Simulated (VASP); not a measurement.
Crystal: Co.

```
Co
1.0
     2.50188    0.00000    0.00000
    -1.25094    2.16670    0.00000
     0.00000    0.00000    8.17115
Co
4
Direct
  0.00000 0.00000 0.00000
  0.00000 0.00000 0.50000
  0.33333 0.66667 0.25000
  0.66667 0.33333 0.75000
```

- Program: VASP 6.6.1
- Task: relaxation of cell and atoms
- Functional: PBEsol
- Potentials or basis: VASP PAW PBE potentials, release 64 (Co)
- Cutoff: 600 eV
- k mesh: 14 × 14 × 4
- Occupations: fermi-dirac, width 0.1 eV
- Spin: no spin polarisation

At the start: pressure -24.6 GPa; volume 11.07 Å³/atom.

Question: How do energy, volume and symmetry change on relaxing?

Answer: Over 8 steps the energy falls by 102.3 meV/atom and the volume is 9.88 Å³/atom (-10.8 %); space group P6_3/mmc (No. 194, to 0.1 Å) before and after.

The path:
| step | energy change (eV) | largest force (eV/Å) | pressure (GPa) | volume (Å³) |
| --- | --- | --- | --- | --- |
| 1 | 0.0000 | 0.0000 | -24.56 | 44.29 |
| 2 | 0.3987 | 0.0000 | 56.65 | 34.28 |
| 3 | -0.4086 | 0.0000 | -0.94 | 39.67 |
| 4 | -0.4091 | 0.0000 | -0.18 | 39.56 |
| 5 | -0.4091 | 0.0000 | 0.48 | 39.47 |
| 6 | -0.4089 | 0.0000 | -0.73 | 39.62 |
| 7 | -0.4092 | 0.0000 | -0.09 | 39.53 |
| 8 | -0.4092 | 0.0000 | 0.07 | 39.52 |

Final structure:
```
Co
1.0
     2.41135    0.00000    0.00000
    -1.20568    2.08829    0.00000
     0.00000    0.00000    7.84812
Co
4
Direct
  0.00000 0.00000 0.00000
  0.00000 0.00000 0.50000
  0.33333 0.66667 0.25000
  0.66667 0.33333 0.75000
```

Caveat: the highest band isn't always empty, so the run may have too few bands; the PAW data sets were made with another functional, which shifts forces and pressure a little; the run has no spin polarisation.

Cost: the PBEsol cell relaxation behind this (4 atoms in its input) took 6.7 min (wall time) on one MPI rank of Intel Xeon Platinum 8488C (Sapphire Rapids). Command: `mpirun -np 1 vasp_std > vasp.out`. The host was shared, so the time is rough.

Checking the settings:

The output of the VASP run above holds a warning:

```
Your highest band is occupied at some k-points! Unless you are
performing a calculation for an insulator or semiconductor, without
unoccupied bands, you have included TOO FEW BANDS!! Please increase
the parameter NBANDS in file INCAR to ensure that the highest band
is unoccupied at all k-points. It is always recommended to include
a few unoccupied bands to accelerate the convergence of
molecular-dynamics runs (even for insulators or semiconductors),
since the presence of unoccupied bands improves wavefunction
prediction and helps to suppress 'band-crossings'.
```

With 22 bands the highest one wasn't always empty. A run without an empty band can't tell whether further states should be occupied, and if they should, its results are off.

The run was repeated with this line in the INCAR, all else as before:

```
NBANDS = 31
```

The warning no longer appears.

|  | first run | second run |
| --- | --- | --- |
| relaxed volume per atom (Å³) | 9.88 | 9.88 |
| relaxed length of the first cell vector (Å) | 2.411 | 2.411 |
| relaxed length of the third cell vector (Å) | 7.848 | 7.849 |

Here the values hardly move, which could only be known by checking.

Both runs used VASP 6.6.1, the later one in a build with local bug fixes. The second took 246 s on one core of an Intel Xeon 6975P-C, on a shared host.
